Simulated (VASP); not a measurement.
Crystal: MgO.

```xyz
2
Lattice="0.0934 2.1351 2.1351 2.1351 0.0934 2.1351 2.2286 2.2286 0.0000" Properties=species:S:1:pos:R:3 pbc="T T T"
Mg    0.0000    0.0000    0.0000
O     2.2286    2.2286    2.1351
```

This cell differs from its parent crystal: strain +0.0875 x Voigt [0, 0, 0, 0, 0, 1].

Base run:

```yaml
Program: VASP 6.6.1
Functional: LDA
Potentials_or_basis: VASP PAW LDA potentials, release 64 (Mg, O)
Cutoff: 520 eV
k_mesh: 10 × 10 × 10
Occupations: gaussian, width 0.05 eV
Spin: no spin polarisation
```

Its results: band gap on the k mesh 3.85 eV, direct; pressure -12.9 GPa.

**Question.** The run is repeated on the same cell with these changes: potentials or basis from VASP PAW LDA potentials, release 64 (Mg, O) to VASP PAW LDA potentials, release 64 (Mg_sv, O); cutoff from 520 eV to 600 eV; further incar settings from ALGO = Normal; EDIFF = 1e-06; NBANDS = 11 to ALGO = Normal; EDIFF = 1e-06; NBANDS = 15; valence electrons from 8 to 16. What comes out?

**Answer.** Band gap on the k mesh 3.87 eV, direct; pressure -11.1 GPa.

Caveats: the cutoff is under 1.25 times the usual one of these potentials, so pressure, stress and relaxed cells hold a basis-set (Pulay) error (some runs).


Refining the calculation:

A setting needs another look in one of the VASP runs behind these results (MgO, LDA, 10×10×10 mesh, Mg_sv). ENCUT = 600 eV leaves little margin over the default cutoff (ENMAX) of the Mg_sv potential. An incomplete basis shows most in the stress, where it acts as a false pressure (Pulay stress), and so also in a relaxed cell. The usual choice for stresses is about 1.3 times the largest ENMAX.

So the calculation was run again with this line in the INCAR, and nothing else changed:

```
ENCUT = 650
```

|  | first run | second run |
| --- | --- | --- |
| pressure (GPa) | -11.13 | -11.48 |
| gap on the k mesh (eV) | 3.87 | 3.87 |

With the change the pressure falls by 0.35 GPa. As far as this setting goes, the second run's values are the better ones. The other settings and the input cell are as before, and weren't tested.

Both runs used VASP 6.6.1, the later one in a build with local bug fixes that don't change this comparison. The second took 31 s on one core of an Intel Xeon 6975P-C, on a shared host.

Command line of the runs: `mpirun -np 1 vasp_std > vasp.out`
